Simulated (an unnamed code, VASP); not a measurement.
## Two plane-wave programs on Si2Ge3

The input INCAR:

```
PREC = Accurate
ENCUT = 600
EDIFF = 1E-6
ISMEAR = 0
SIGMA = 0.1
LREAL = False
LASPH = True
NELM = 100
ALGO = Normal
ISIF = 3
LWAVE = False
LCHARG = False
GGA = PE
IBRION = 2
NSW = 100
EDIFFG = -0.01
```

The input KPOINTS:

```
regular mesh
0
Gamma
  18 18 4
```

POSCAR

```
Si2Ge3
1.0
    2.7562108947      0.0000000000      0.0000000000
   -1.3781054473      2.3869486530      0.0000000000
    0.0000000000      0.0000000000     13.6432772854
Si Ge
2 3
Direct
    0.0000000000      0.0000000000      0.9043682978
    0.0000000000      0.0000000000      0.0956317022
    0.0000000000      0.0000000000      0.2935999253
    0.0000000000      0.0000000000      0.5000000000
    0.0000000000      0.0000000000      0.7064000747
```

Input for the unnamed code:

```yaml
crystal:
  lattice:
    - [2.7562108947, 0.0, 0.0]
    - [-1.3781054473, 2.386948653, 0.0]
    - [0.0, 0.0, 13.6432772854]
  atoms:
    - { symbol: Si, position: [0.0, 0.0, 0.9043682978] }
    - { symbol: Si, position: [0.0, 0.0, 0.0956317022] }
    - { symbol: Ge, position: [0.0, 0.0, 0.2935999253] }
    - { symbol: Ge, position: [0.0, 0.0, 0.5] }
    - { symbol: Ge, position: [0.0, 0.0, 0.7064000747] }
basis:
  ecutwfc: 420
kpoints:
  mp_grid: { grid: [18, 18, 4] }
hamiltonian:
  xc: pbe
scf:
  occupations: { method: gaussian, width: 0.1 }
output:
  forces: true
  stress: true
  eigenvalues: true
  write_density: true
  write_potential: true
  elf: true
  volumetric_format: npy
relax:
  adjacent_minimum: "off"
  f_tol: 0.01
  max_steps: 80
  cell: { stress_tol: 0.05 }
```

Alike in both runs: task relaxation of cell and atoms; functional PBE; k mesh 18 × 18 × 4; occupations gaussian, width 0.1 eV; no spin polarisation.

|  | VASP | unnamed code |
| --- | --- | --- |
| version | VASP 6.6.1 | unnamed code |
| potentials or method | VASP PAW PBE potentials, release 64 (Si, Ge_d) | scalar-relativistic, plane waves, PAW |
| plane-wave cutoff (eV) | 600 | 420 |
| valence electrons in the cell | 50 | 50 |

VASP gave:

```
gap on the k mesh at the Fermi level, each at its own relaxed structure (eV)  : none
relaxed volume (Å³/atom)                                                      : 17.69
relaxed length of the cell vector where the two differ most in proportion (Å) : 2.801
```

Question: Which values does the unnamed code return?

Answer: gap on the k mesh at the Fermi level, each at its own relaxed structure (eV): none; relaxed volume (Å³/atom): 17.67; relaxed length of the cell vector where the two differ most in proportion (Å): 2.799.

A gap of «none» marks a metal or a gap that the smearing closes.

Noted on VASP's run: too few bands were computed for a metal, which may touch its energy and stress.

Time and hardware:

|  | unnamed code | VASP |
| --- | --- | --- |
| wall time | 159 s | not given |
| run on | 1 thread | 1 core |
| processor | Arm Neoverse V1 | Intel Xeon Platinum 8259CL (Skylake/Cascade Lake) |
| launch command | `dft run input.yaml --threads 1 --pin off --max-ram 2560MiB --backend cpu --events-out ev --progress --plain --runs-dir out` | `mpirun -np 1 vasp_std > vasp.out` |

Each time is that of a single run on a shared host, so it is rough. The unnamed code's time covers its whole relaxation, of 6 steps. The unnamed code was a development build.

Checking the settings:

There is a warning in the output of the VASP run above:

```
Your highest band is occupied at some k-points! Unless you are
performing a calculation for an insulator or semiconductor, without
unoccupied bands, you have included TOO FEW BANDS!! Please increase
the parameter NBANDS in file INCAR to ensure that the highest band
is unoccupied at all k-points. It is always recommended to include
a few unoccupied bands to accelerate the convergence of
molecular-dynamics runs (even for insulators or semiconductors),
since the presence of unoccupied bands improves wavefunction
prediction and helps to suppress 'band-crossings'.
```

With 30 bands the highest one wasn't always empty. A run without an empty band can't tell whether further states should be occupied, and if they should, its results are off.

The run was repeated with this line in the INCAR, and nothing else changed:

```
NBANDS = 42
```

The warning no longer appears.

|  | first run | second run |
| --- | --- | --- |
| relaxed volume per atom (Å³) | 17.69 | 17.68 |
| relaxed length of the first cell vector (Å) | 2.801 | 2.800 |

Here the values hardly move, which could only be known by checking.

Both runs used VASP 6.6.1, the later one in a build with local bug fixes.
